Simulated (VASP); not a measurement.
# Mesh, vacuum, cutoff and functional for Ba(111), part 3 of 6

How far does the level below the vacuum of Ba(111) depend on the numerical settings, and how far on the functional?

VASP 6.6.1, plane waves and PAW; the level of theory is named at each step.

So far, highest filled level below the vacuum (eV): step 2 (the base run) 2.35; step 3 (another mesh, mesh points along a 3, k-mesh 3×3×1) 2.35.

## Step 7: Another vacuum, vacuum width 5

Level of this step: PBEsol; plane waves and PAW (Ba_sv) (VASP).

Too little vacuum lets the faces of neighbouring images overlap, and too much only costs plane waves.

INCAR reads:

```
SYSTEM = Ba
PREC = Normal
ENCUT = 350
EDIFF = 1E-06
NELM = 120
ISMEAR = 1
SIGMA = 0.1
LREAL = .FALSE.
ALGO = Normal
GGA = PS
NBANDS = 68
LORBIT = 11
LWAVE = .FALSE.
LCHARG = .FALSE.
KPAR = 4
IDIPOL = 3
LDIPOL = .TRUE.
DIPOL = 0.5 0.5 0.5
LVHAR = .TRUE.
LVACPOTAV = .TRUE.
```

POSCAR reads:

```
Ba
1.0
    7.0993520831      0.0000000000      0.0000000000
    3.5496760416      6.1482192544      0.0000000000
    0.0000000000      0.0000000000     19.4914917567
Ba
11
Direct
    0.6666666667      0.6666666667      0.1282610911
    0.0000000000      0.0000000000      0.2026088729
    0.3333333333      0.3333333333      0.2769566547
    0.6666666667      0.6666666667      0.3513044364
    0.0000000000      0.0000000000      0.4256522182
    0.3333333333      0.3333333333      0.5000000000
    0.6666666667      0.6666666667      0.5743477818
    0.0000000000      0.0000000000      0.6486955636
    0.3333333333      0.3333333333      0.7230433453
    0.6666666667      0.6666666667      0.7973911271
    0.0000000000      0.0000000000      0.8717389089
```

KPOINTS reads:

```
Automatic mesh
0
Gamma
6 6 1
0 0 0
```

PAW data sets: Ba_sv (PBE family, release 64).

The run is started by

```sh
mpirun -np 4 vasp_std
```

The log of the run:

```text
[... set-up lines as in an earlier step ...]
 entering main loop
       N       E                     dE             d eps       ncg     rms          rms(c)
DAV:   1     0.878807198805E+03    0.87881E+03   -0.35556E+04   992   0.954E+02
DAV:   2     0.611666058960E+02   -0.81764E+03   -0.80641E+03  1260   0.244E+02
DAV:   3    -0.193636961222E+02   -0.80530E+02   -0.79120E+02  1392   0.813E+01
DAV:   4    -0.238281703232E+02   -0.44645E+01   -0.44113E+01  1520   0.157E+01
DAV:   5    -0.239863414467E+02   -0.15817E+00   -0.15654E+00  1480   0.297E+00    0.607E+00
DAV:   6    -0.246094566200E+02   -0.62312E+00   -0.25838E+01  1448   0.107E+01    0.636E+00
DAV:   7    -0.214707991167E+02    0.31387E+01   -0.15611E+01  1352   0.537E+00    0.317E+00
DAV:   8    -0.213853938271E+02    0.85405E-01   -0.33946E+00  1240   0.289E+00    0.739E-01
DAV:   9    -0.213957923385E+02   -0.10399E-01   -0.35970E-01  1232   0.813E-01    0.285E-01
DAV:  10    -0.213977921640E+02   -0.19998E-02   -0.31360E-02  1320   0.254E-01    0.183E-01
DAV:  11    -0.213975648764E+02    0.22729E-03   -0.52104E-03  1352   0.147E-01    0.548E-02
DAV:  12    -0.213974769433E+02    0.87933E-04   -0.13694E-03  1320   0.653E-02    0.373E-02
DAV:  13    -0.213974743818E+02    0.25615E-05   -0.19613E-04  1304   0.342E-02    0.106E-02
DAV:  14    -0.213974775631E+02   -0.31813E-05   -0.31407E-05  1296   0.135E-02    0.671E-03
DAV:  15    -0.213974797973E+02   -0.22343E-05   -0.45921E-06   944   0.627E-03    0.230E-03
DAV:  16    -0.213974807993E+02   -0.10020E-05   -0.11290E-06   808   0.302E-03    0.130E-03
DAV:  17    -0.213974807734E+02    0.25952E-07   -0.29870E-07   744   0.168E-03
 -----------------------------------------------------------------------------
|                                                                             |
|           W    W    AA    RRRRR   N    N  II  N    N   GGGG   !!!           |
|           W    W   A  A   R    R  NN   N  II  NN   N  G    G  !!!           |
|           W    W  A    A  R    R  N N  N  II  N N  N  G       !!!           |
|           W WW W  AAAAAA  RRRRR   N  N N  II  N  N N  G  GGG   !            |
|           WW  WW  A    A  R   R   N   NN  II  N   NN  G    G                |
|           W    W  A    A  R    R  N    N  II  N    N   GGGG   !!!           |
|                                                                             |
|     The minimum charge density times volume of the cell along the axis      |
|     of the dipole correction is larger 1E-1, which could mean that your     |
|     workfunction is not accurate as there is no field free region in        |
|     your cell. Please consider either increasing the size of your cell      |
|     along the dipole correction (vacuum dimension) or perhaps               |
|     increasing the precision of your calculation.                           |
|                                                                             |
 -----------------------------------------------------------------------------

 [... a notice as in an earlier step ...]

   1 F= -.21397481E+02 E0= -.21399763E+02  d E =0.684543E-02
 -----------------------------------------------------------------------------
|                                                                             |
|           W    W    AA    RRRRR   N    N  II  N    N   GGGG   !!!           |
|           W    W   A  A   R    R  NN   N  II  NN   N  G    G  !!!           |
|           W    W  A    A  R    R  N N  N  II  N N  N  G       !!!           |
|           W WW W  AAAAAA  RRRRR   N  N N  II  N  N N  G  GGG   !            |
|           WW  WW  A    A  R   R   N   NN  II  N   NN  G    G                |
|           W    W  A    A  R    R  N    N  II  N    N   GGGG   !!!           |
|                                                                             |
|     The minimum charge density times volume of the cell along the axis      |
|     of the dipole correction is larger 1E-1, which could mean that your     |
|     workfunction is not accurate as there is no field free region in        |
|     your cell. Please consider either increasing the size of your cell      |
|     along the dipole correction (vacuum dimension) or perhaps               |
|     increasing the precision of your calculation.                           |
|                                                                             |
 -----------------------------------------------------------------------------

 [... a notice as in an earlier step ...]
```

Run time: 64 s. Hardware: 4 MPI ranks of Intel Xeon Platinum 8375C at 2.90GHz (Ice Lake), shared host; peak memory 1.5 GiB.

OUTCAR, selected parts (step 7):

```text
   ENCUT  =  350.0 eV  25.72 Ry    5.07 a.u.  10.83 10.83 29.73*2*pi/ulx,y,z

   NELECT =     110.0000    total number of electrons

 dipolmoment           0.000000      0.000000      0.000009 electrons x Angstroem

 E-fermi :   0.8709

 k-point     1 :       0.0000    0.0000    0.0000
  band No.  band energies     occupation
    ...
     49       0.4339      2.00000
     50       0.4339      2.00000
     51       0.4710      2.00000
     52       0.7043      2.04016
     53       0.7043      2.04016
     54       1.0329     -0.04427
     55       1.0329     -0.04427
     56       1.0682     -0.01741
     57       1.1315     -0.00142
     58       1.2707     -0.00000
    ...

  Total       -3.1669720     -3.1669720     -4.8516440     -0.0000000      0.0000000      0.0000000
  in kB       -5.9640554     -5.9640554     -9.1366370     -0.0000000      0.0000000      0.0000000
  external PRESSURE =      -7.0215826 kB  Pullay stress =       0.0000000 kB

 POSITION                                       TOTAL-FORCE (eV/Angst)
 -----------------------------------------------------------------------------------
      7.09935      4.09881      2.50000        -0.000000      0.000000     -0.117818
      0.00000      0.00000      3.94915        -0.000000      0.000000      0.228995
      3.54968      2.04941      5.39830        -0.000000     -0.000000     -0.113378
      7.09935      4.09881      6.84745         0.000000      0.000000     -0.104351
      0.00000      0.00000      8.29660        -0.000000     -0.000000      0.003020
      3.54968      2.04941      9.74575        -0.000000      0.000000     -0.000000
      7.09935      4.09881     11.19490         0.000000      0.000000     -0.003020
      0.00000      0.00000     12.64404        -0.000000     -0.000000      0.104351
      3.54968      2.04941     14.09319         0.000000     -0.000000      0.113378
      7.09935      4.09881     15.54234         0.000000     -0.000000     -0.228995
      0.00000      0.00000     16.99149         0.000000     -0.000000      0.117818
 -----------------------------------------------------------------------------------
    total drift:                               -0.000000     -0.000000      0.000319

  FREE ENERGIE OF THE ION-ELECTRON SYSTEM (eV)
  ---------------------------------------------------
  free  energy   TOTEN  =       -21.3974807734 eV

  energy  without entropy=      -21.4043262064  energy(sigma->0) =      -21.39976258

[... 3 parts as in an earlier step ...]

[... 13 further parts left out ...]
```

Numbers from this step:

```yaml
electronic_cycles: 17
free_energy_toten: -21.40 eV
energy_at_zero_smearing: -21.40 eV
fermi_energy: 0.8709 eV
dipole_moment: 0, 0, 9.00e-6 e·Å
```

Force by atom:

```
atom  x (eV/Å)  y (eV/Å)  z (eV/Å)   size
 Ba1     0.000     0.000    -0.118  0.118
 Ba2     0.000     0.000     0.229  0.229
 Ba3     0.000     0.000    -0.113  0.113
 Ba4     0.000     0.000    -0.104  0.104
 Ba5     0.000     0.000     0.003  0.003
 Ba6     0.000     0.000     0.000  0.000
 Ba7     0.000     0.000    -0.003  0.003
 Ba8     0.000     0.000     0.104  0.104
 Ba9     0.000     0.000     0.113  0.113
Ba10     0.000     0.000    -0.229  0.229
Ba11     0.000     0.000     0.118  0.118
```

The program found no flat vacuum in this gap and printed no vacuum level, so no level below the vacuum can be given.

## Step 8: Another vacuum, vacuum width 8

INCAR is that of step 7.

POSCAR reads:

```
Ba
1.0
    7.0993520831      0.0000000000      0.0000000000
    3.5496760416      6.1482192544      0.0000000000
    0.0000000000      0.0000000000     22.4914917567
Ba
11
Direct
    0.6666666667      0.6666666667      0.1778450288
    0.0000000000      0.0000000000      0.2422760231
    0.3333333333      0.3333333333      0.3067070173
    0.6666666667      0.6666666667      0.3711380115
    0.0000000000      0.0000000000      0.4355690058
    0.3333333333      0.3333333333      0.5000000000
    0.6666666667      0.6666666667      0.5644309942
    0.0000000000      0.0000000000      0.6288619885
    0.3333333333      0.3333333333      0.6932929827
    0.6666666667      0.6666666667      0.7577239769
    0.0000000000      0.0000000000      0.8221549712
```

KPOINTS is that of step 7.

The run is started by

```sh
mpirun -np 4 vasp_std
```

The log of the run:

```text
[... set-up lines as in an earlier step ...]
 entering main loop
       N       E                     dE             d eps       ncg     rms          rms(c)
DAV:   1     0.919452601963E+03    0.91945E+03   -0.34713E+04  1016   0.933E+02
DAV:   2     0.750772492510E+02   -0.84438E+03   -0.83287E+03  1256   0.245E+02
DAV:   3    -0.183531753412E+02   -0.93430E+02   -0.91820E+02  1376   0.869E+01
DAV:   4    -0.239129624405E+02   -0.55598E+01   -0.55008E+01  1488   0.179E+01
[...]
DAV:  19    -0.210585674724E+02   -0.39158E-05   -0.10110E-05   968   0.324E-03    0.120E-03
DAV:  20    -0.210585698492E+02   -0.23768E-05   -0.41751E-06   824   0.268E-03    0.685E-04
DAV:  21    -0.210585703616E+02   -0.51242E-06   -0.13522E-06   880   0.106E-03
 [... a notice as in an earlier step ...]

 [... a notice as in an earlier step ...]

   1 F= -.21058570E+02 E0= -.21062953E+02  d E =0.131493E-01
 [... a notice as in an earlier step ...]

 [... a notice as in an earlier step ...]
```

Run time: 90 s. Hardware: 4 MPI ranks; peak memory 1.7 GiB.

Parts of OUTCAR (step 8):

```text
  Total       -3.1904793     -3.1904793     -3.6956282     -0.0000000     -0.0000000      0.0000000
  in kB       -5.2069114     -5.2069114     -6.0313223     -0.0000000     -0.0000000      0.0000000
  external PRESSURE =      -5.4817150 kB  Pullay stress =       0.0000000 kB

 POSITION                                       TOTAL-FORCE (eV/Angst)
 -----------------------------------------------------------------------------------
      7.09935      4.09881      4.00000         0.000000     -0.000000      0.096735
      0.00000      0.00000      5.44915         0.000000      0.000000      0.316568
      3.54968      2.04941      6.89830         0.000000      0.000000     -0.139129
      7.09935      4.09881      8.34745         0.000000     -0.000000     -0.117683
      0.00000      0.00000      9.79660         0.000000      0.000000      0.011658
      3.54968      2.04941     11.24575         0.000000      0.000000      0.000000
      7.09935      4.09881     12.69490        -0.000000      0.000000     -0.011658
      0.00000      0.00000     14.14404        -0.000000      0.000000      0.117683
      3.54968      2.04941     15.59319        -0.000000     -0.000000      0.139129
      7.09935      4.09881     17.04234        -0.000000     -0.000000     -0.316568
      0.00000      0.00000     18.49149        -0.000000      0.000000     -0.096735
 -----------------------------------------------------------------------------------
    total drift:                               -0.000000     -0.000000      0.000228

  FREE ENERGIE OF THE ION-ELECTRON SYSTEM (eV)
  ---------------------------------------------------
  free  energy   TOTEN  =       -21.0585703616 eV

  energy  without entropy=      -21.0717196714  energy(sigma->0) =      -21.06295346

[... 1 part as in an earlier step ...]

[... 2 further parts left out ...]
[key lines of the parts left out:]
E-fermi :   0.5088
```

The program found no flat vacuum in this gap and printed no vacuum level, so no level below the vacuum can be given.

## Step 9: Another vacuum, vacuum width 24

INCAR is that of step 8.

POSCAR reads:

```
Ba
1.0
    7.0993520831      0.0000000000      0.0000000000
    3.5496760416      6.1482192544      0.0000000000
    0.0000000000      0.0000000000     38.4914917567
Ba
11
Direct
    0.6666666667      0.6666666667      0.3117572080
    0.0000000000      0.0000000000      0.3494057664
    0.3333333333      0.3333333333      0.3870543248
    0.6666666667      0.6666666667      0.4247028832
    0.0000000000      0.0000000000      0.4623514416
    0.3333333333      0.3333333333      0.5000000000
    0.6666666667      0.6666666667      0.5376485584
    0.0000000000      0.0000000000      0.5752971168
    0.3333333333      0.3333333333      0.6129456752
    0.6666666667      0.6666666667      0.6505942336
    0.0000000000      0.0000000000      0.6882427920
```

KPOINTS is that of step 8.

The run is started by

```sh
mpirun -np 4 vasp_std
```

The log of the run:

```text
[... set-up lines as in an earlier step ...]
 entering main loop
       N       E                     dE             d eps       ncg     rms          rms(c)
DAV:   1     0.101504655361E+04    0.10150E+04   -0.32778E+04  1112   0.864E+02
DAV:   2     0.121977106770E+03   -0.89307E+03   -0.88045E+03  1368   0.238E+02
DAV:   3    -0.165628051895E+02   -0.13854E+03   -0.13738E+03  1300   0.975E+01
DAV:   4    -0.238966544931E+02   -0.73338E+01   -0.72399E+01  1424   0.211E+01
[...]
DAV:  24    -0.210411960474E+02   -0.52611E-05   -0.24421E-07   760   0.708E-04    0.128E-04
DAV:  25    -0.210411970644E+02   -0.10171E-05   -0.69705E-08   712   0.383E-04    0.849E-05
DAV:  26    -0.210411977472E+02   -0.68273E-06   -0.56770E-08   712   0.297E-04
 [... a notice as in an earlier step ...]

   1 F= -.21041198E+02 E0= -.21045580E+02  d E =0.131461E-01
```

Elapsed: 3.3 min, on 4 MPI ranks; peak memory 2.4 GiB; 13 min of CPU time.

OUTCAR, selected parts (step 9):

```text
  Total       -3.1986619     -3.1986619     -3.5346473     -0.0000000      0.0000000      0.0000000
  in kB       -3.0503250     -3.0503250     -3.3707292     -0.0000000      0.0000000      0.0000000
  external PRESSURE =      -3.1571264 kB  Pullay stress =       0.0000000 kB

 POSITION                                       TOTAL-FORCE (eV/Angst)
 -----------------------------------------------------------------------------------
      7.09935      4.09881     12.00000         0.000000      0.000000      0.114517
      0.00000      0.00000     13.44915        -0.000000      0.000000      0.321157
      3.54968      2.04941     14.89830         0.000000     -0.000000     -0.138894
      7.09935      4.09881     16.34745        -0.000000     -0.000000     -0.119630
      0.00000      0.00000     17.79660         0.000000      0.000000      0.013491
      3.54968      2.04941     19.24575        -0.000000      0.000000      0.000000
      7.09935      4.09881     20.69490        -0.000000     -0.000000     -0.013491
      0.00000      0.00000     22.14404        -0.000000      0.000000      0.119630
      3.54968      2.04941     23.59319         0.000000      0.000000      0.138894
      7.09935      4.09881     25.04234         0.000000     -0.000000     -0.321157
      0.00000      0.00000     26.49149        -0.000000     -0.000000     -0.114517
 -----------------------------------------------------------------------------------
    total drift:                               -0.000000     -0.000000      0.000183

  FREE ENERGIE OF THE ION-ELECTRON SYSTEM (eV)
  ---------------------------------------------------
  free  energy   TOTEN  =       -21.0411977472 eV

  energy  without entropy=      -21.0543438145  energy(sigma->0) =      -21.04557977

[... 1 part as in an earlier step ...]

[... 2 further parts left out ...]
[key lines of the parts left out:]
E-fermi :  -0.6734
```

Against the base run its depth below the vacuum changes by +0.00 eV and the energy by +0.0 meV an atom.

## Step 10: Comparing the runs

Times are for 4 MPI ranks of Intel Xeon Platinum 8375C at 2.90GHz (Ice Lake), shared host. The series side by side:

```
no.  vacuum width  electronic cycles  free energy (TOTEN) (eV)     time  memory (GiB)
  1             5                 17                    -21.40     64 s           1.5
  2             8                 21                    -21.06     90 s           1.7
  3            24                 26                    -21.04  3.3 min           2.4
```

(Part 3 of 6 ends here.)

[Lines on the potential files, build, host, timing and source positions are cut from VASP's logs without a mark.]

[Logs are printed without paths, hosts, clocks, repeated set-up lines and the standing remarks that a program may print on its own settings, such as how far it seeks lower states.]

[Hosts, paths, dates, database ids (printed as entryN), source tags and the programs' standing remarks are cut or masked in the printed files.]

[Runs that stopped without an error message from VASP are left out.]

[In band tables of VASP the shares of atoms and orbitals are scaled to a sum of 1 inside the atoms' spheres.]
